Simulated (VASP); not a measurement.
# NbP: accuracy against cost in the k-mesh and plane-wave cutoff

A convergence test on NbP: the k-mesh and plane-wave cutoff. The series runs use LDA. The k-mesh tried: 2 2 2; 3 3 3; 4 4 4; 5 5 5; 6 6 6; 8 8 8; 10 10 10; 13 13 13. The plane-wave cutoff tried: ENCUT = 180; ENCUT = 220; ENCUT = 260; ENCUT = 290; ENCUT = 340; ENCUT = 380; ENCUT = 470; ENCUT = 590. The start is a computed cell from the Materials Project.

Program: VASP 6.6.1. Level of theory: LDA; plane waves and PAW (Nb_sv, P). Results are calculated unless marked as measured.

### Step 1. The structure

Symmetry: I4_1md, No. 109, tetragonal system. Conventional cell: a = 3.350 Å, b = 3.350 Å, c = 11.480 Å, α = 90.00°, β = 90.00°, γ = 90.00°. Nearest to Nb lie 6 P at 2.55 Å. Nearest to P lie 6 Nb at 2.55 Å. Farther neighbours are not listed.

### Step 2. K-mesh: 2 2 2

The sum over the zone converges with the mesh, fast for insulators and slowly for metals. LDA, the lowest rung, knows the local density alone.

INCAR reads:

```
SYSTEM = NbP
PREC = Accurate
ENCUT = 400
EDIFF = 1E-06
NELM = 100
ISMEAR = -1
SIGMA = 0.05
LREAL = .FALSE.
ALGO = Normal
GGA = CA
NBANDS = 24
LASPH = .TRUE.
LORBIT = 11
LWAVE = .FALSE.
LCHARG = .FALSE.
NCORE = 4
ISIF = 2
```

POSCAR reads:

```
NbP
1.0
    0.0000000000     -3.3498465088      0.0000000000
   -3.3498465088      0.0000000000      0.0000000000
    1.6749232544     -1.6749232544     -5.7401081759
Nb P
2 2
Direct
    0.7498808000      0.2501192000      0.5002384000
    0.4998808000      0.0001192000      0.0002384000
    0.3327477700      0.6672522300      0.3345044600
    0.0827477800      0.4172522200      0.8345044400
```

KPOINTS reads:

```
Automatic mesh
0
Gamma
2 2 2
0 0 0
```

The projector-augmented-wave data sets are Nb_sv and P (PBE family, release 64).

The run is started by

```bash
mpirun -np 4 vasp_std
```

The log of the run:

```text
[banner, memory and clock lines left out]
running    4 mpi-ranks, on    1 nodes
 distrk:  each k-point on    4 cores,    1 groups
 distr:  one band on    4 cores,    1 groups

 POSCAR found type information on POSCAR NbP
 POSCAR found :  2 types and       4 ions
|                                                                             |
|               ----> ADVICE to this user running VASP <----                  |
|                                                                             |
|     You enforced a specific xc type in the INCAR file but a different       |
|     [... a line on the potential file left out ...]
|     I HOPE YOU KNOW WHAT YOU ARE DOING!                                     |
|                                                                             |

 LDA part: xc-table for (Slater(with rela. corr.)+CA(PZ))
 , standard interpolation
 POSCAR, INCAR and KPOINTS ok, starting setup
 FFT: planning ... GRIDC
 FFT: planning ... GRID_SOFT
 FFT: planning ... GRID
 WAVECAR not read
 entering main loop
       N       E                     dE             d eps       ncg     rms          rms(c)
DAV:   1     0.268032980422E+03    0.26803E+03   -0.16859E+04   192   0.123E+03
DAV:   2    -0.188197008948E+02   -0.28685E+03   -0.28113E+03   240   0.451E+02
DAV:   3    -0.405386448521E+02   -0.21719E+02   -0.21594E+02   368   0.885E+01
DAV:   4    -0.413062225652E+02   -0.76758E+00   -0.76636E+00   264   0.162E+01
DAV:   5    -0.413417818455E+02   -0.35559E-01   -0.35554E-01   352   0.335E+00    0.132E+01
DAV:   6    -0.381783662997E+02    0.31634E+01   -0.15460E+01   288   0.229E+01    0.421E+00
DAV:   7    -0.381695172949E+02    0.88490E-02   -0.85004E-01   296   0.481E+00    0.263E+00
DAV:   8    -0.381525270051E+02    0.16990E-01   -0.66190E-02   272   0.165E+00    0.609E-01
DAV:   9    -0.381525682735E+02   -0.41268E-04   -0.86794E-03   280   0.566E-01    0.255E-01
DAV:  10    -0.381526873675E+02   -0.11909E-03   -0.16875E-03   272   0.350E-01    0.572E-02
DAV:  11    -0.381526248928E+02    0.62475E-04   -0.44886E-04   288   0.149E-01    0.196E-02
DAV:  12    -0.381526205999E+02    0.42929E-05   -0.25912E-05   272   0.304E-02    0.459E-03
DAV:  13    -0.381526203923E+02    0.20755E-06   -0.15551E-06   192   0.102E-02
   1 F= -.38152620E+02 E0= -.38122813E+02  d E =-.596147E-01
```

Run time: 1.4 s. Hardware: 4 MPI ranks of Intel Xeon 6975P-C (Granite Rapids), shared host; peak memory 0.4 GiB.

Lines that name or quote the potential files are left out of all logs, and their timing lines are given in words.

Parts of OUTCAR (step 2):

```text
ion  position               nearest neighbor table
   1  0.750  0.250  0.500-   4 2.55   4 2.55   3 2.55   3 2.55   3 2.55   3 2.55
   2  0.500  0.000  0.000-   3 2.55   3 2.55   4 2.55   4 2.55   4 2.55   4 2.55
   3  0.333  0.667  0.335-   2 2.55   2 2.55   1 2.55   1 2.55   1 2.55   1 2.55
   4  0.083  0.417  0.835-   1 2.55   1 2.55   2 2.55   2 2.55   2 2.55   2 2.55

  LATTYP: Found a body centered tetragonal cell.
 ALAT       =     3.3498465088
 C/A-ratio  =     3.4270872775

 Subroutine GETGRP returns: Found  8 space group operations
 (whereof  4 operations were pure point group operations)

The static configuration has the point symmetry C_2v.
 The point group associated with its full space group is C_4v.

 Found      4 irreducible k-points:

   k-points           NKPTS =      4   k-points in BZ     NKDIM =      4   number of bands    NBANDS=     24

   dimension x,y,z NGX =    24 NGY =   24 NGZ =   42
   dimension x,y,z NGXF=    48 NGYF=   48 NGZF=   84

   ENCUT  =  400.0 eV  29.40 Ry    5.42 a.u.   5.46  5.46 10.13*2*pi/ulx,y,z

   NELECT =      36.0000    total number of electrons

 k-points in reciprocal lattice and weights: Automatic mesh
   0.00000000  0.00000000  0.00000000       0.125
   0.50000000  0.00000000  0.00000000       0.500
   0.50000000  0.50000000  0.00000000       0.250
   0.00000000  0.00000000  0.50000000       0.125

 average (electrostatic) potential at core
       1 -78.1049       2 -78.1049       3 -77.4390       4 -77.4390

 E-fermi :  10.2920

 k-point     1 :       0.0000    0.0000    0.0000
  band No.  band energies     occupation
    ...
     14       8.1740      2.00000
     15       8.1740      2.00000
     16       8.5732      2.00000
     17       9.0067      2.00000
     18       9.0067      2.00000
     19      11.0337      0.00000
     20      11.7707      0.00000
     21      12.9577      0.00000
     22      13.4582      0.00000
     23      13.4582      0.00000
    ...

 k-point     2 :       0.5000    0.0000    0.0000
  band No.  band energies     occupation
    ...
     15       8.0110      2.00000
     16       8.5301      2.00000
     17       8.7423      2.00000
     18      10.2450      1.43892
     19      10.3390      0.56219
     20      11.5542      0.00000
     21      12.6902      0.00000
     22      12.8685      0.00000
     23      13.4237      0.00000
     24      14.0116      0.00000

 k-point     3 :       0.5000    0.5000    0.0000
  band No.  band energies     occupation
    ...
     14       5.7821      2.00000
     15       7.5357      2.00000
     16       7.5357      2.00000
     17       9.8725      1.99955
     18       9.8725      1.99955
     19      13.1349      0.00000
     20      13.1349      0.00000
     21      13.2809      0.00000
     22      13.2809      0.00000
     23      14.3080      0.00000
    ...

  Total       -3.2694877     -3.2694877      0.0421698      0.0000000      0.0000000      0.0000000
  in kB      -81.3243110    -81.3243110      1.0489203      0.0000000      0.0000000      0.0000000
  external PRESSURE =     -53.8665672 kB  Pullay stress =       0.0000000 kB

  energy-cutoff  :      400.00
  volume of cell :       64.41
      direct lattice vectors                 reciprocal lattice vectors
     0.000000000 -3.349846509  0.000000000     0.000000000 -0.298521140  0.087106372
    -3.349846509  0.000000000  0.000000000    -0.298521140  0.000000000 -0.087106372
     1.674923254 -1.674923254 -5.740108176     0.000000000  0.000000000 -0.174212745

 POSITION                                       TOTAL-FORCE (eV/Angst)
 -----------------------------------------------------------------------------------
      0.00000     -3.34985     -2.87142        -0.000000      0.000000     -0.185136
      0.00000     -1.67492     -0.00137        -0.000000      0.000000     -0.185136
     -1.67492     -1.67492     -1.92009         0.000000     -0.000000      0.185136
      0.00000     -1.67492     -4.79015         0.000000     -0.000000      0.185136
 -----------------------------------------------------------------------------------
    total drift:                                0.000000     -0.000001     -0.000873

  FREE ENERGIE OF THE ION-ELECTRON SYSTEM (eV)
  ---------------------------------------------------
  free  energy   TOTEN  =       -38.1526203923 eV

  energy  without entropy=      -38.0930056951  energy(sigma->0) =      -38.12281304

 total charge
# of ion       s       p       d       tot
------------------------------------------
    1        2.148   6.036   2.447  10.630
    2        2.148   6.036   2.447  10.630
    3        1.008   1.556   0.000   2.564
    4        1.008   1.556   0.000   2.564
--------------------------------------------------
tot          6.311  15.183   4.894  26.388

[... 1 further part left out ...]
```

The gap is read on the k-mesh alone, so it is an upper bound where the band edges lie off the mesh. Spin-orbit coupling is off here; it would split degenerate levels. The PAW data sets were made with PBE, though LDA sets exist; this is a small mismatch.

Numbers from this step:

- SCF cycles: 13
- electrons: 36
- bands: 24
- irreducible k-points: 4
- symmetry operations: 8
- free energy (TOTEN): -38.15 eV
- energy at zero smearing: -38.12 eV
- Fermi energy: 10.29 eV
- pressure: -5.387 GPa
- metallic: no
- valence top at k: 0.5, 0, 0
- conduction bottom at k: 0.5, 0, 0
- least direct gap at k: 0.5, 0, 0
- gap on the k-mesh: 0.09400 eV
- least direct gap on the k-mesh: 0.09400 eV

The series starts at -9.5307 eV an atom and -5.39 GPa, after 13 cycles in 1.4 s.

### Step 3. K-mesh: 3 3 3

INCAR, as its differences from that of step 2:

```diff
@@ -15,3 +15,4 @@
 LCHARG = .FALSE.
-NCORE = 4
+KPAR = 2
+NCORE = 2
 ISIF = 2
```

POSCAR is that of step 2.

KPOINTS reads:

```
Automatic mesh
0
Gamma
3 3 3
0 0 0
```

The run is started by

```bash
mpirun -np 4 vasp_std
```

The log of the run:

```text
[banner, memory and clock lines left out]
running    4 mpi-ranks, on    1 nodes
[...]
[... a notice as in an earlier step ...]

 LDA part: xc-table for (Slater(with rela. corr.)+CA(PZ))
 , standard interpolation
 POSCAR, INCAR and KPOINTS ok, starting setup
[...]
entering main loop
       N       E                     dE             d eps       ncg     rms          rms(c)
DAV:   1     0.281230172834E+03    0.28123E+03   -0.17043E+04   288   0.123E+03
DAV:   2    -0.181118981004E+02   -0.29934E+03   -0.29334E+03   360   0.456E+02
DAV:   3    -0.405045893750E+02   -0.22393E+02   -0.22138E+02   544   0.921E+01
DAV:   4    -0.414107386164E+02   -0.90615E+00   -0.90343E+00   408   0.165E+01
[...]
DAV:  10    -0.388062495890E+02   -0.38011E-04   -0.13597E-03   416   0.350E-01    0.335E-02
DAV:  11    -0.388062389105E+02    0.10679E-04   -0.69835E-05   432   0.768E-02    0.168E-02
DAV:  12    -0.388062380190E+02    0.89152E-06   -0.30814E-06   312   0.148E-02
   1 F= -.38806238E+02 E0= -.38803194E+02  d E =-.608779E-02
```

Elapsed: 1.8 s, on 4 MPI ranks; peak memory 0.48 GiB.

OUTCAR, selected parts (step 3):

```text
  Total       -3.2747571     -3.2747571     -2.9540584      0.0000000      0.0000000      0.0000000
  in kB      -81.4553809    -81.4553809    -73.4784123      0.0000000      0.0000000      0.0000000
  external PRESSURE =     -78.7963913 kB  Pullay stress =       0.0000000 kB

 POSITION                                       TOTAL-FORCE (eV/Angst)
 -----------------------------------------------------------------------------------
      0.00000     -3.34985     -2.87142         0.000000      0.000000      0.026827
      0.00000     -1.67492     -0.00137        -0.000000     -0.000000      0.026827
     -1.67492     -1.67492     -1.92009         0.000000      0.000000     -0.026827
      0.00000     -1.67492     -4.79015        -0.000000     -0.000000     -0.026827
 -----------------------------------------------------------------------------------
    total drift:                                0.000001     -0.000001      0.000339

  FREE ENERGIE OF THE ION-ELECTRON SYSTEM (eV)
  ---------------------------------------------------
  free  energy   TOTEN  =       -38.8062380190 eV

  energy  without entropy=      -38.8001502290  energy(sigma->0) =      -38.80319412

[... 1 part as in an earlier step ...]

[... 2 further parts left out ...]
[key lines of the parts left out:]
E-fermi :  10.2534
```

Against the run before the energy moves by -170.10 meV an atom and the pressure by -2.49 GPa, after 12 cycles in 1.8 s.

### Step 4. K-mesh: 4 4 4

INCAR, as its differences from that of step 3:

```diff
@@ -15,4 +15,3 @@
 LCHARG = .FALSE.
-KPAR = 2
-NCORE = 2
+KPAR = 4
 ISIF = 2
```

POSCAR is that of step 3.

KPOINTS reads:

```
Automatic mesh
0
Gamma
4 4 4
0 0 0
```

The run is started by

```bash
mpirun -np 4 vasp_std
```

The log of the run:

```text
[banner, memory and clock lines left out]
running    4 mpi-ranks, on    1 nodes
[...]
[... a notice as in an earlier step ...]

 LDA part: xc-table for (Slater(with rela. corr.)+CA(PZ))
 , standard interpolation
 POSCAR, INCAR and KPOINTS ok, starting setup
[...]
entering main loop
       N       E                     dE             d eps       ncg     rms          rms(c)
DAV:   1     0.281481209202E+03    0.28148E+03   -0.16952E+04   632   0.123E+03
DAV:   2    -0.171751373005E+02   -0.29866E+03   -0.29287E+03   768   0.453E+02
DAV:   3    -0.404807401911E+02   -0.23306E+02   -0.23096E+02  1192   0.925E+01
DAV:   4    -0.413991319769E+02   -0.91839E+00   -0.91624E+00   856   0.168E+01
[...]
DAV:  11    -0.388838388748E+02    0.13784E-04   -0.80346E-05   920   0.818E-02    0.169E-02
DAV:  12    -0.388838377979E+02    0.10769E-05   -0.45918E-06   760   0.192E-02    0.291E-03
DAV:  13    -0.388838377727E+02    0.25217E-07   -0.37538E-07   584   0.610E-03
   1 F= -.38883838E+02 E0= -.38872225E+02  d E =-.232247E-01
```

Run time: 2.6 s. Hardware: 4 MPI ranks; peak memory 0.53 GiB.

OUTCAR, selected parts (step 4):

```text
  Total       -3.6691257     -3.6691257     -2.9918343      0.0000000      0.0000000      0.0000000
  in kB      -91.2647956    -91.2647956    -74.4180398      0.0000000      0.0000000      0.0000000
  external PRESSURE =     -85.6492103 kB  Pullay stress =       0.0000000 kB

 POSITION                                       TOTAL-FORCE (eV/Angst)
 -----------------------------------------------------------------------------------
      0.00000     -3.34985     -2.87142         0.000000     -0.000000      0.013841
      0.00000     -1.67492     -0.00137         0.000000     -0.000000      0.013841
     -1.67492     -1.67492     -1.92009        -0.000000      0.000000     -0.013841
      0.00000     -1.67492     -4.79015        -0.000000      0.000000     -0.013841
 -----------------------------------------------------------------------------------
    total drift:                                0.000001     -0.000001      0.000119

  FREE ENERGIE OF THE ION-ELECTRON SYSTEM (eV)
  ---------------------------------------------------
  free  energy   TOTEN  =       -38.8838377727 eV

  energy  without entropy=      -38.8606131199  energy(sigma->0) =      -38.87222545

[... 1 part as in an earlier step ...]

[... 2 further parts left out ...]
[key lines of the parts left out:]
E-fermi :  10.3462
```

Against the run before the energy moves by -17.26 meV an atom and the pressure by -0.69 GPa, after 13 cycles in 2.6 s.

### Step 5. K-mesh: 5 5 5

INCAR is that of step 4.

POSCAR is that of step 4.

KPOINTS reads:

```
Automatic mesh
0
Gamma
5 5 5
0 0 0
```

The run is started by

```bash
mpirun -np 4 vasp_std
```

The log of the run:

```text
[... set-up lines as in an earlier step ...]
 entering main loop
       N       E                     dE             d eps       ncg     rms          rms(c)
DAV:   1     0.283670817097E+03    0.28367E+03   -0.17040E+04   864   0.123E+03
DAV:   2    -0.167988264765E+02   -0.30047E+03   -0.29426E+03  1040   0.456E+02
DAV:   3    -0.402507342435E+02   -0.23452E+02   -0.23119E+02  1608   0.935E+01
DAV:   4    -0.414973367028E+02   -0.12466E+01   -0.12430E+01  1264   0.191E+01
[...]
DAV:  11    -0.389664213215E+02    0.13003E-04   -0.92290E-05  1168   0.724E-02    0.187E-02
DAV:  12    -0.389664202799E+02    0.10416E-05   -0.56935E-06  1128   0.232E-02    0.398E-03
DAV:  13    -0.389664202672E+02    0.12754E-07   -0.23607E-07   848   0.396E-03
   1 F= -.38966420E+02 E0= -.38961542E+02  d E =-.975649E-02
```

Run time: 3 s. Hardware: 4 MPI ranks; peak memory 0.53 GiB.

Parts of OUTCAR (step 5):

```text
  Total       -3.6790780     -3.6790780     -3.2969385      0.0000000      0.0000000      0.0000000
  in kB      -91.5123460    -91.5123460    -82.0071162      0.0000000      0.0000000      0.0000000
  external PRESSURE =     -88.3439361 kB  Pullay stress =       0.0000000 kB

 POSITION                                       TOTAL-FORCE (eV/Angst)
 -----------------------------------------------------------------------------------
      0.00000     -3.34985     -2.87142         0.000000      0.000000     -0.004960
      0.00000     -1.67492     -0.00137        -0.000000     -0.000000     -0.004960
     -1.67492     -1.67492     -1.92009         0.000000     -0.000000      0.004960
      0.00000     -1.67492     -4.79015         0.000000     -0.000000      0.004960
 -----------------------------------------------------------------------------------
    total drift:                                0.000001     -0.000001      0.000153

  FREE ENERGIE OF THE ION-ELECTRON SYSTEM (eV)
  ---------------------------------------------------
  free  energy   TOTEN  =       -38.9664202672 eV

  energy  without entropy=      -38.9566637724  energy(sigma->0) =      -38.96154202

[... 1 part as in an earlier step ...]

[... 2 further parts left out ...]
[key lines of the parts left out:]
E-fermi :  10.3704
```

Against the run before the energy moves by -22.33 meV an atom and the pressure by -0.27 GPa, after 13 cycles in 3 s.

### Step 6. K-mesh: 6 6 6

INCAR is that of step 5.

POSCAR is that of step 5.

KPOINTS reads:

```
Automatic mesh
0
Gamma
6 6 6
0 0 0
```

The run is started by

```bash
mpirun -np 4 vasp_std
```

The log of the run:

```text
[... set-up lines as in an earlier step ...]
 entering main loop
       N       E                     dE             d eps       ncg     rms          rms(c)
DAV:   1     0.285336695444E+03    0.28534E+03   -0.17191E+04  1440   0.124E+03
DAV:   2    -0.176210480732E+02   -0.30296E+03   -0.29708E+03  1792   0.456E+02
DAV:   3    -0.405511746260E+02   -0.22930E+02   -0.22642E+02  2720   0.921E+01
DAV:   4    -0.415268528585E+02   -0.97568E+00   -0.97353E+00  2064   0.172E+01
[...]
DAV:  10    -0.389932053176E+02   -0.27136E-04   -0.15691E-03  2080   0.378E-01    0.438E-02
DAV:  11    -0.389931873815E+02    0.17936E-04   -0.10831E-04  2104   0.943E-02    0.189E-02
DAV:  12    -0.389931866550E+02    0.72652E-06   -0.34912E-06  1616   0.164E-02
   1 F= -.38993187E+02 E0= -.38988342E+02  d E =-.968961E-02
```

Elapsed: 3.8 s, on 4 MPI ranks; peak memory 0.58 GiB; 13 s of CPU time.

Parts of OUTCAR (step 6):

```text
  Total       -3.6362796     -3.6362796     -3.4513045      0.0000000      0.0000000      0.0000000
  in kB      -90.4477887    -90.4477887    -85.8467709      0.0000000      0.0000000      0.0000000
  external PRESSURE =     -88.9141161 kB  Pullay stress =       0.0000000 kB

 POSITION                                       TOTAL-FORCE (eV/Angst)
 -----------------------------------------------------------------------------------
      0.00000     -3.34985     -2.87142         0.000000     -0.000000      0.015103
      0.00000     -1.67492     -0.00137         0.000000     -0.000000      0.015103
     -1.67492     -1.67492     -1.92009        -0.000000      0.000000     -0.015103
      0.00000     -1.67492     -4.79015        -0.000000      0.000000     -0.015103
 -----------------------------------------------------------------------------------
    total drift:                                0.000001     -0.000001      0.000563

  FREE ENERGIE OF THE ION-ELECTRON SYSTEM (eV)
  ---------------------------------------------------
  free  energy   TOTEN  =       -38.9931866550 eV

  energy  without entropy=      -38.9834970486  energy(sigma->0) =      -38.98834185

[... 1 part as in an earlier step ...]

[... 2 further parts left out ...]
[key lines of the parts left out:]
E-fermi :  10.3005
```

Against the run before the energy moves by -6.70 meV an atom and the pressure by -0.06 GPa, after 12 cycles in 3.8 s.

### Rerun: a gap that belongs to the k points

The gap of the single point in step 2 is read on a 2×2×2 mesh. That only samples the bands. Where the band edges lie between the points the gap comes out too wide, and bands that touch or cross can seem to have a gap. VASP doesn't warn of that.

Below, "first run" is the single point in step 2. The reruns are single points on the cell at which that run ended, with a narrow smearing, on meshes that are multiples of six and so hold the zone's halves and thirds. Changes from the first run's INCAR to the rerun's:

```diff
-ISMEAR = -1
+ISMEAR = 0
-SIGMA = 0.05
+SIGMA = 0.01
```

The rerun's KPOINTS:

```
Automatic mesh
0
Gamma
18 18 18
0 0 0
```

Started by `mpirun -np 4 vasp_std`, the last run ends with:

```text
DAV:  11    -0.390239099279E+02    0.13077E-04   -0.99091E-05 31424   0.795E-02    0.181E-02
DAV:  12    -0.390239089117E+02    0.10162E-05   -0.63669E-06 31800   0.233E-02    0.377E-03
DAV:  13    -0.390239088956E+02    0.16105E-07   -0.26070E-07 22608   0.449E-03
   1 F= -.39023909E+02 E0= -.39023903E+02  d E =-.123211E-04
```

The runs side by side ("none" means an overlap, or a gap under 0.02 eV):

| run | k mesh | gap (eV) | wall time |
| --- | --- | --- | --- |
| first run | 2×2×2 | 0.094 | 1.4 s on 4 ranks |
| the same again | 2×2×2 | 0.094 | 2.5 s on 4 ranks |
| test | 12×12×12 | none | 63 s on 4 ranks |
| rerun | 18×18×18 | none | 3.8 min on 4 ranks |

The first run was on 4 MPI ranks of Intel Xeon 6975P-C (Granite Rapids), shared host. The later ones used another build of VASP 6.6.1, on AMD EPYC (Zen 3 and Zen 4) in virtual machines on shared hosts, so their times compare only roughly.

The gap of 0.094 eV came from the sampling. With LDA, this cell of NbP has none above 0.02 eV: its bands overlap, touch or nearly touch, so at this level it is a metal or semimetal for practical purposes. Where the text above gives it a gap or calls it not metallic, that holds for the sampled points alone. Any other gap in this study is an upper bound in the same way, and wasn't redone in this section.

(Part 1 of 3 ends here.)

[Lines on the potential files, build, host, timing and source positions are cut from VASP's logs without a mark.]

[Logs are printed without paths, hosts, clocks, repeated set-up lines and the standing remarks that a program may print on its own settings, such as how far it seeks lower states.]

[Hosts, paths, dates, database ids (printed as entryN), source tags and the programs' standing remarks are cut or masked in the printed files.]

[In band tables of VASP the shares of atoms and orbitals are scaled to a sum of 1 inside the atoms' spheres.]
